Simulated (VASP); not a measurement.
# TiB2 (P6/mmm) in VASP: a series of runs

TiB2 is run at these levels: PBE; tasks: single point, relaxation of cell and atoms.

All numbers are computed with VASP 6.6.1; they aren't measurements. Logs are shortened: lines on timing, memory, paths and dates and some standing lists are left out, and cuts for length are marked.

### 1 The cell of the first run

Symmetry: P6/mmm, No. 191, hexagonal system. Conventional cell: a = 3.070 Å, b = 3.070 Å, c = 3.369 Å, α = 90.00°, β = 90.00°, γ = 120.00°. Within 3.2 Å of Ti (site symmetry 6/mmm) lie 12 B at 2.45 Å and 6 Ti at 3.07 Å. Within 2.5 Å of B (site symmetry -6m2) lie 3 B at 1.77 Å and 6 Ti at 2.45 Å.

### 2 Single point, PBE

INCAR

```
SYSTEM = TiB2
PREC     = Accurate       ! precision mode
ENCUT    = 500            ! plane-wave cutoff, eV
EDIFF    = 1E-6           ! SCF threshold, eV
ISMEAR   = -1             ! smearing method
SIGMA    = 1.0            ! smearing width, eV
LREAL    = .FALSE.        ! projectors in reciprocal space
LASPH    = .TRUE.         ! aspherical terms in the spheres
NELM     = 120            ! most SCF steps
ALGO     = Normal         ! electronic algorithm
ISIF     = 2              ! what is computed and relaxed
LWAVE    = .FALSE.        ! write WAVECAR
LCHARG   = .FALSE.        ! write CHGCAR
GGA      = PE             ! functional
NBANDS   = 16             ! bands
GGA_COMPAT= .FALSE.
```

KPOINTS

```
regular mesh
0
G
  15 15 12
  0 0 0
```

POSCAR

```
TiB2
1.0
    3.0700679311      0.0000000293      0.0000000000
   -1.5350339909      2.6587568051      0.0000000000
    0.0000000000      0.0000000000      3.3690263800
Ti B
1 2
Direct
    0.0000000000      0.0000000000      0.0000000000
    0.3333333333      0.6666666667      0.5000000000
    0.6666666667      0.3333333333      0.5000000000
```

Potentials or basis: VASP PAW PBE potentials, release 64 (Ti_sv, B).

Launch:

```console
> cat potpaw_PBE.64/Ti_sv/POTCAR potpaw_PBE.64/B/POTCAR > POTCAR
> mpirun -np 1 vasp_std > vasp.out
```

OUTCAR:

```text
SYSTEM = TiB2
   PREC = Accurate
   ENCUT = 500
   EDIFF = 1E-6
   ISMEAR = -1
   LREAL = .FALSE.
   LASPH = .TRUE.
   NELM = 120
   ISIF = 2
   GGA = PE

 ion  position               nearest neighbor table
   1  0.000  0.000  0.000-   2 2.45   3 2.45   2 2.45   3 2.45   3 2.45   3 2.45   2 2.45   2 2.45
                             3 2.45   3 2.45   2 2.45   2 2.45
   2  0.333  0.667  0.500-   3 1.77   3 1.77   3 1.77   1 2.45   1 2.45   1 2.45   1 2.45   1 2.45
                             1 2.45
   3  0.667  0.333  0.500-   2 1.77   2 1.77   2 1.77   1 2.45   1 2.45   1 2.45   1 2.45   1 2.45
                             1 2.45

  LATTYP: Found a hexagonal cell.
 ALAT       =     3.0700679311
 C/A-ratio  =     1.0973784475

  Lattice vectors:

 A1 = (   3.0700679311,   0.0000000293,   0.0000000000)
 A2 = (  -1.5350339909,   2.6587568051,   0.0000000000)
 A3 = (   0.0000000000,   0.0000000000,   3.3690263800)

Analysis of symmetry for initial positions (statically):
=====================================================================
 Subroutine PRICEL returns:
 Original cell was already a primitive cell.

 Routine SETGRP: Setting up the symmetry group for a
 hexagonal supercell.

 Subroutine GETGRP returns: Found 24 space group operations
 (whereof 24 operations were pure point group operations)
 out of a pool of 24 trial point group operations.

The static configuration has the point symmetry D_6h.

Analysis of symmetry for dynamics (positions and initial velocities):
=====================================================================
 Subroutine PRICEL returns:
 Original cell was already a primitive cell.

 Routine SETGRP: Setting up the symmetry group for a
 hexagonal supercell.

 Subroutine GETGRP returns: Found 24 space group operations
 (whereof 24 operations were pure point group operations)
 out of a pool of 24 trial point group operations.

The dynamic configuration has the point symmetry D_6h.

 Subroutine INISYM returns: Found 24 space group operations
 (whereof 24 operations are pure point group operations),
 and found     1 'primitive' translations

----------------------------------------------------------------------------------------

                                     Primitive cell

  volume of cell :      27.4999

  direct lattice vectors                    reciprocal lattice vectors
     3.070067931  0.000000029  0.000000000     0.325725690  0.188057819  0.000000000
    -1.535033991  2.658756805  0.000000000    -0.000000004  0.376115631  0.000000000
     0.000000000  0.000000000  3.369026380     0.000000000  0.000000000  0.296821659

  length of vectors
     3.070067931  3.070067931  3.369026380     0.376115631  0.376115631  0.296821659

  position of ions in fractional coordinates (direct lattice)
     0.000000000  0.000000000  0.000000000
     0.333333333  0.666666667  0.500000000
     0.666666667  0.333333333  0.500000000

  ion indices of the primitive-cell ions
   primitive index   ion index
                 1           1
                 2           2
                 3           3

----------------------------------------------------------------------------------------

 KPOINTS: regular mesh

Automatic generation of k-mesh.
 Grid dimensions read from file:
 generate k-points for:   15   15   12

 Generating k-lattice:

  Cartesian coordinates                     Fractional coordinates (reciprocal lattice)
     0.021715046  0.012537188  0.000000000     0.066666667  0.000000000  0.000000000
    -0.000000000  0.025074375  0.000000000     0.000000000  0.066666667  0.000000000
     0.000000000  0.000000000  0.024735138     0.000000000  0.000000000  0.083333333

  Length of vectors
     0.025074375  0.025074375  0.024735138

  Shift w.r.t. Gamma in fractional coordinates (k-lattice)
     0.000000000  0.000000000  0.000000000

 Subroutine IBZKPT returns following result:
 ===========================================

 Found    189 irreducible k-points:

 Following reciprocal coordinates:
            Coordinates               Weight
  0.000000  0.000000  0.000000      1.000000
  0.066667  0.000000  0.000000      6.000000
  0.133333  0.000000  0.000000      6.000000
  0.200000  0.000000  0.000000      6.000000
  0.266667  0.000000  0.000000      6.000000
  0.333333 -0.000000  0.000000      6.000000
[... 16 lines left out ...]
  0.333333  0.200000  0.000000     12.000000
  0.400000  0.200000  0.000000      6.000000
 [... further k-points ...]
   k-points           NKPTS =    189   k-points in BZ     NKDIM =    189   number of bands    NBANDS=     16
   number of dos      NEDOS =    301   number of ions     NIONS =      3
   total plane-waves  NPLWV =  16128
   dimension x,y,z NGX =    24 NGY =   24 NGZ =   28
   dimension x,y,z NGXF=    48 NGYF=   48 NGZF=   56
   ions per type =               1   2
   NGX,Y,Z   is equivalent  to a cutoff of  13.00, 13.00, 13.82 a.u.
   NGXF,Y,Z  is equivalent  to a cutoff of  25.99, 25.99, 27.63 a.u.
 SYSTEM =  TiB2
   PREC   = accura    normal or accurate (medium, high low for compatibility)
   ISTART =      0    job   : 0-new  1-cont  2-samecut
   ICHARG =      2    charge: 1-file 2-atom 10-const
   ISPIN  =      1    spin polarized calculation?
   LNONCOLLINEAR =      F non collinear calculations
   LSORBIT =      F    spin-orbit coupling
   LASPH  =      T    aspherical Exc in radial PAW
   ENCUT  =  500.0 eV  36.75 Ry    6.06 a.u.   5.60  5.60  6.14*2*pi/ulx,y,z
   NELM   =    120;   NELMIN=  2; NELMDL= -5     # of ELM steps
   EDIFF  = 0.1E-05   stopping-criterion for ELM
   LREAL  =      F    real-space projection
   EDIFFG = 0.1E-04   stopping-criterion for IOM
   NSW    =      0    number of steps for IOM
   IBRION =     -1    ionic relax: 0-MD 1-quasi-New 2-CG
   NFREE  =      0    steps in history (QN), initial steepest desc. (CG)
   ISIF   =      2    stress and relaxation
   ISYM   =      2    0-nonsym 1-usesym 2-fastsym
   POTIM  = 0.5000    time-step for ionic-motion
   TEBEG  =    0.0;   TEEND  =   0.0 temperature during run
   PSTRESS=    0.0 pullay stress
   NELECT =      18.0000    total number of electrons
   NUPDOWN=      -1.0000    fix difference up-down
   EMIN   =  10.00;   EMAX   =-10.00  energy-range for DOS
   EFERMI =   0.00;   METHOD = LEGACY
   ISMEAR =    -1;   SIGMA  =   1.00  broadening in eV -4-tet -1-fermi 0-gaus
   EFERMI_NEDOS =   21; number of points for ismear=-14 and -15
   IALGO  =     38    algorithm
   IMIX   =      4    mixing-type and parameters
     AMIX     =   0.40;   BMIX     =  1.00
     AMIX_MAG =   1.60;   BMIX_MAG =  1.00
  volume/ion in A,a.u.               =       9.17        61.86
  Fermi-wavevector in a.u.,A,eV,Ry     =   1.421419  2.686092 27.489630  2.020431
  Thomas-Fermi vector in A             =   2.542230
   LORBIT       =      0    0 simple, 1 ext, 2 COOP (PROOUT), +10 PAW based schemes
   GGA     = PE    functional components
   LHFCALC =     F    Hartree Fock is set to
   AEXX    =    0.0000 exact exchange contribution
   IVDW    =     0    specifies the selected vdW correction
   LEPSILON=     F    determine dielectric tensor
   LRPA    =     F    only Hartree local field effects (RPA)
 non-spin polarized calculation
  energy-cutoff  :      500.00
  volume of cell :       27.50
 maximum number of plane-waves:       733
 NGX is ok and might be reduce to    24

 number of electron      17.9999998 magnetization

 Free energy of the ion-electron system (eV)
  ---------------------------------------------------
  ext. energy  EPLUGINS =         0.00000000
  ---------------------------------------------------
  free energy    TOTEN  =       -25.89968789 eV

  energy without entropy =      -22.17489544  energy(sigma->0) =      -24.03729166

 E-fermi :   9.1160     XC(G=0): -12.4022

 val. band max:        9.1114065270   @ k =   0.1333   0.0000   0.2500
 cond. band min:       9.1270366976   @ k =   0.1333   0.0667   0.2500
 fundamental gap:      0.0156301706
 Fermi energy:         9.1159700889

 k-point     1 :       0.0000    0.0000    0.0000
  band No.  band energies     occupation
      1     -47.3490      2.00000
      2     -23.6992      2.00000
      3     -23.4481      2.00000
      4     -23.4481      2.00000
      5      -3.9134      2.00000
      6       6.6244      1.84709
[... 8 lines left out ...]
     15      14.9754      0.00569
     16      15.9719      0.00210

 k-point     2 :       0.0667    0.0000    0.0000
  band No.  band energies     occupation
      1     -47.3470      2.00000
      2     -23.6966      2.00000
      3     -23.4638      2.00000
      4     -23.4516      2.00000
      5      -3.8308      2.00000
      6       6.5851      1.85256
[... 8 lines left out ...]
     15      15.4589      0.00351
     16      16.2410      0.00161

 k-point     3 :       0.1333    0.0000    0.0000
  band No.  band energies     occupation
      1     -47.3413      2.00000
      2     -23.6891      2.00000
      3     -23.5079      2.00000
      4     -23.4617      2.00000
      5      -3.5858      1.99999
      6       6.0786      1.90847
[... 8 lines left out ...]
     15      16.5611      0.00117
     16      17.0228      0.00074

 k-point     4 :       0.2000    0.0000    0.0000
  band No.  band energies     occupation
      1     -47.3330      2.00000
      2     -23.6782      2.00000
      3     -23.5724      2.00000
      4     -23.4765      2.00000
      5      -3.1858      1.99999
      6       5.1078      1.96432
[... 8 lines left out ...]
     15      16.6754      0.00104
     16      17.6840      0.00038
[... 324 lines left out ...]
 k-point    22 :       0.2667    0.2000    0.0000
  band No.  band energies     occupation
      1     -47.3052      2.00000
      2     -23.7319      2.00000
      3     -23.6418      2.00000
      4     -23.5770      2.00000
      5      -1.0967      1.99993
      6       2.5483      1.99719
[... 8 lines left out ...]
     15      17.0851      0.00069
     16      18.6583      0.00014

 k-point    23 :       0.3333    0.2000    0.0000
  band No.  band energies     occupation
      1     -47.3006      2.00000
      2     -23.7522      2.00000
      3     -23.6358      2.00000
      4     -23.5993      2.00000
      5      -0.2736      1.99983
      6       1.6156      1.99889
[... 8 lines left out ...]
     15      17.3248      0.00054
     16      18.6735      0.00014

 k-point    24 :       0.4000    0.2000    0.0000
  band No.  band energies     occupation
      1     -47.2990      2.00000
      2     -23.7590      2.00000
      3     -23.6336      2.00000
      4     -23.6075      2.00000
      5       0.5208      1.99963
      6       0.7728      1.99952
[... 8 lines left out ...]
     15      17.4530      0.00048
     16      18.6680      0.00014

 [... further k-points ...]

------------------------ aborting loop because EDIFF is reached ----------------------------------------

  FORCE on cell =-STRESS in cart. coord.  units (eV):
  Direction    XX          YY          ZZ          XY          YZ          ZX
  --------------------------------------------------------------------------------------
  -------------------------------------------------------------------------------------
  Total        0.0270444      0.0270444      0.0354484      0.0000000      0.0000000      0.0000000
  in kB        1.5756410      1.5756410      2.0652692      0.0000000      0.0000000      0.0000000
  external PRESSURE =       1.7388504 kB  Pullay stress =       0.0000000 kB

 VOLUME and BASIS-vectors are now :
 -----------------------------------------------------------------------------
  energy-cutoff  :      500.00
  volume of cell :       27.50
      direct lattice vectors                 reciprocal lattice vectors
     3.070067931  0.000000029  0.000000000     0.325725690  0.188057819  0.000000000
    -1.535033991  2.658756805  0.000000000    -0.000000004  0.376115631  0.000000000
     0.000000000  0.000000000  3.369026380     0.000000000  0.000000000  0.296821659

 POSITION                                       TOTAL-FORCE (eV/Angst)
 -----------------------------------------------------------------------------------
      0.00000      0.00000      0.00000         0.000000     -0.000000      0.000000
     -0.00000      1.77250      1.68451         0.000000     -0.000000      0.000000
      1.53503      0.88625      1.68451        -0.000000      0.000000     -0.000000
 -----------------------------------------------------------------------------------
    total drift:                               -0.000000      0.000000     -0.000000

  FREE ENERGIE OF THE ION-ELECTRON SYSTEM (eV)
  ---------------------------------------------------
  free  energy   TOTEN  =       -25.8996878886 eV

  energy  without entropy=      -22.1748954363  energy(sigma->0) =      -24.03729166
```

Run time: 1.7 min. Hardware: 1 thread of Intel Xeon 8259CL, shared host; peak memory 0.2 GiB.

Results:

```yaml
Free_energy: -25.8997 eV
Pressure: 0.2 GPa
Band_gap_on_the_k_mesh: zero (bands 9 and 10 overlap by 0.47 eV)
```

Caveat: so wide a smearing shifts energies and pressures.

### 3 Single point, PBE

This run uses another cell than the first one: it holds 18 atoms, not 3.

INCAR

```
SYSTEM = TiB2
  PREC = Accurate
  ENCUT = 500
  EDIFF = 1E-6
  ISMEAR = -1
  SIGMA = 1.0
  LREAL = .FALSE.
  LASPH = .TRUE.
  NELM = 120
  ALGO = Normal
  ISIF = 2
  LWAVE = .FALSE.
  LCHARG = .TRUE.
  GGA = PE
  LELF = .TRUE.
  LVHAR = .TRUE.
  NBANDS = 69
  GGA_COMPAT = .FALSE.
```

KPOINTS

```
Automatic mesh
0
G
  4 4 3
  0 0 0
```

POSCAR

```
TiB2
1.0
    4.6051018713      2.6587568636      0.0000000000
   -4.6051019221      2.6587567758      0.0000000000
    0.0000000000      0.0000000000      6.7380527601
Ti B
6 12
Direct
    0.0000000000      0.0000000000      0.0000000000
    0.3333333333      0.6666666667      0.0000000000
    0.6666666667      0.3333333333      0.0000000000
    0.0000000000      0.0000000000      0.5000000000
    0.3333333333      0.6666666667      0.5000000000
    0.6666666667      0.3333333333      0.5000000000
    0.0000000000      0.6666666667      0.2500000000
    0.3333333333      0.3333333334      0.2500000000
    0.6666666667      0.0000000000      0.2500000000
    0.0000000000      0.3333333333      0.2500000000
    0.3333333333      0.0000000000      0.2500000000
    0.6666666667      0.6666666666      0.2500000000
    0.0000000000      0.6666666667      0.7500000000
    0.3333333333      0.3333333334      0.7500000000
    0.6666666667      0.0000000000      0.7500000000
    0.0000000000      0.3333333333      0.7500000000
    0.3333333333      0.0000000000      0.7500000000
    0.6666666667      0.6666666666      0.7500000000
```

Potentials or basis: VASP PAW PBE potentials, release 64 (Ti_sv, B).

Launch:

```console
> cat potpaw_PBE.64/Ti_sv/POTCAR potpaw_PBE.64/B/POTCAR > POTCAR
> mpirun -np 1 vasp_std > vasp.out
```

Run time: 21 min. Hardware: 1 thread of Intel Xeon 8259CL, shared host; peak memory 0.29 GiB.

The run converged. Its results:

```yaml
Free_energy: -154.9519 eV
Pressure: -1.2 GPa
Band_gap_on_the_k_mesh: zero (bands 54 and 55 overlap by 0.70 eV)
```

Stress tensor (GPa, compression positive):
```
-1.08  0.00  0.00
 0.00 -1.08  0.00
 0.00  0.00 -1.56
```

Levels at points of the mesh, in eV from the Fermi level:
| k point | band 50 | band 51 | band 52 | band 53 | band 54 | band 55 | band 56 | band 57 | band 58 | band 59 |
| --- | --- | --- | --- | --- | --- | --- | --- | --- | --- | --- |
| (0.00, 0.00, 0.00) | -1.67 | -1.67 | -0.41 | -0.41 | 0.35 | 0.35 | 0.75 | 0.75 | 1.53 | 1.53 |
| (0.50, 0.00, 0.00) | -1.80 | -1.36 | -1.36 | -0.62 | -0.62 | 1.26 | 1.26 | 1.60 | 1.61 | 1.61 |

Caveat: so wide a smearing shifts energies and pressures.

### 4 Relaxation of cell and atoms, PBE

This run uses another cell than the first one, of 8.53 Å³/atom.

INCAR

```
PREC = Accurate ; ENCUT = 500
EDIFF = 1E-7 ; ISMEAR = -1
SIGMA = 1.0 ; LREAL = F
LASPH = T ; NELM = 120
ALGO = Normal ; ISIF = 3
LWAVE = F ; LCHARG = F
GGA = PE ; IBRION = 2
NSW = 80 ; EDIFFG = -0.005
GGA_COMPAT = F ; NELMIN = 4
```

KPOINTS

```
Automatic mesh
0
Gamma
  15 15 12
```

POSCAR

```
TiB2
1.0
    3.0259273000      0.0000000000      0.0000000000
   -1.5129637000      2.6205299000      0.0000000000
    0.0000000000      0.0000000000      3.2287677000
Ti B
1 2
Direct
    0.0000000000      0.0000000000      0.0000000000
    0.3333333300      0.6666666700      0.5000000000
    0.6666666700      0.3333333300      0.5000000000
```

Launch:

```console
> cat potpaw_PBE.64/Ti_sv/POTCAR potpaw_PBE.64/B/POTCAR > POTCAR
> mpirun -np 1 vasp_std > vasp.out
```

It took 5.4 min on 1 thread of Intel Xeon 8259CL, shared host; peak memory 0.2 GiB.

The run converged. Its results:

* Free energy: -25.8923 eV
* Relaxed volume: 9.17 Å³/atom
* Relaxed cell: a = 3.070 Å, b = 3.070 Å, c = 3.370 Å, α = 90.00°, β = 90.00°, γ = 120.00°
* Space group after relaxing (to 0.1 Å): P6/mmm (No. 191)
* Energy gained by relaxing: 28.8 meV/atom
* Ionic steps: 6
* Pressure after relaxing: -0.1 GPa
* Band gap on the k mesh: zero (bands 9 and 10 overlap by 0.47 eV)

Step by step:
```
step  energy change (eV)  largest force (eV/Å)  pressure (GPa)  volume (Å³)
   1              0.0000                0.0000           14.53        25.60
   2             -0.0515                0.0000           -7.62        28.58
   3             -0.0787                0.0000           -0.38        27.41
   4             -0.0857                0.0000           -0.02        27.46
   5             -0.0863                0.0000            0.13        27.47
   6             -0.0863                0.0000           -0.07        27.50
```

Final structure:
```cif
data_structure
_symmetry_space_group_name_H-M 'P 1'
_symmetry_Int_Tables_number 1
_cell_length_a 3.0697
_cell_length_b 3.0697
_cell_length_c 3.3702
_cell_angle_alpha 90.000
_cell_angle_beta 90.000
_cell_angle_gamma 120.000
_cell_volume 27.50
loop_
_atom_site_label
_atom_site_type_symbol
_atom_site_fract_x
_atom_site_fract_y
_atom_site_fract_z
_atom_site_occupancy
Ti1 Ti 0.00000 0.00000 0.00000 1
B1 B 0.33333 0.66667 0.50000 1
B2 B 0.66667 0.33333 0.50000 1
```

Levels at points of the mesh, in eV from the Fermi level:
| k point | band 6 | band 7 | band 8 | band 9 | band 10 | band 11 | band 12 | band 13 |
| --- | --- | --- | --- | --- | --- | --- | --- | --- |
| (0.00, 0.00, 0.00) | -2.50 | -2.07 | -2.07 | -1.70 | 2.24 | 2.24 | 3.54 | 3.54 |
| (0.00, 0.00, 0.50) | -7.24 | -0.36 | -0.36 | 0.42 | 0.42 | 0.83 | 0.83 | 1.67 |

Caveat: so wide a smearing shifts energies and pressures.

### 5 Overview

```csv
task,cell,k mesh,gap on the mesh (eV),pressure (GPa)
single point,"a = 3.070, b = 3.070, c = 3.369 Å, angles 90.0, 90.0, 120.0°, 3 atoms, atomic positions A",15 × 15 × 12,none,0.2
single point,"a = 5.318, b = 5.318, c = 6.738 Å, angles 90.0, 90.0, 120.0°, 18 atoms, atomic positions B",4 × 4 × 3,none,-1.2
relaxation of cell and atoms,"relaxed from a = 3.026, b = 3.026, c = 3.229 Å, angles 90.0, 90.0, 120.0°, 3 atoms, atomic positions A",15 × 15 × 12,none,-0.1
```

Alike in all rows: level PBE; potentials or basis VASP PAW PBE potentials, release 64 (Ti_sv, B); no spin polarisation; cutoff (eV) 500; smearing fermi-dirac 1 eV.

Caveats: so wide a smearing shifts energies and pressures.

Absolute energies hang on the potentials; compare differences alone.

The «fundamental gap» in VASP's log is the distance between the sampled levels on either side of the Fermi energy, which even a metal has on a finite mesh.

A closer look at the VASP input:

The output of some of the VASP runs behind these results holds a warning:

```
Your highest band is occupied at some k-points! Unless you are
performing a calculation for an insulator or semiconductor, without
unoccupied bands, you have included TOO FEW BANDS!! Please increase
the parameter NBANDS in file INCAR to ensure that the highest band
is unoccupied at all k-points. It is always recommended to include
a few unoccupied bands to accelerate the convergence of
molecular-dynamics runs (even for insulators or semiconductors),
since the presence of unoccupied bands improves wavefunction
prediction and helps to suppress 'band-crossings'.
```

With so few bands the highest one wasn't always empty. A run without an empty band can't tell whether further states should be occupied, and if they should, its results are off.

The runs in the next table were repeated with the change shown and all else as before. The warning no longer appears. No other runs are compared here.

| run | change | quantity | first run | second run |
| --- | --- | --- | --- | --- |
| TiB2, PBE, 4×4×3 mesh | NBANDS 69 → 97 | energy per atom, σ → 0 (eV) | -8.0416 | -8.0124 |
| TiB2, PBE, 15×15×12 mesh | NBANDS default → 19 | energy per atom, σ → 0 (eV) | -8.0166 | -8.0108 |

As far as this setting goes, the second runs' values are the better ones. But at least one second run ends far from its input cell, whose plane waves it kept, so it should be relaxed again from there. The other settings and the input cells are as before, and weren't tested. What the text above works out from the first values needs another look.

All runs used VASP 6.6.1, the later ones in a build with local bug fixes that don't change this comparison. The second runs took 146 s to 178 s each on one core of an Intel Xeon, on a shared host.
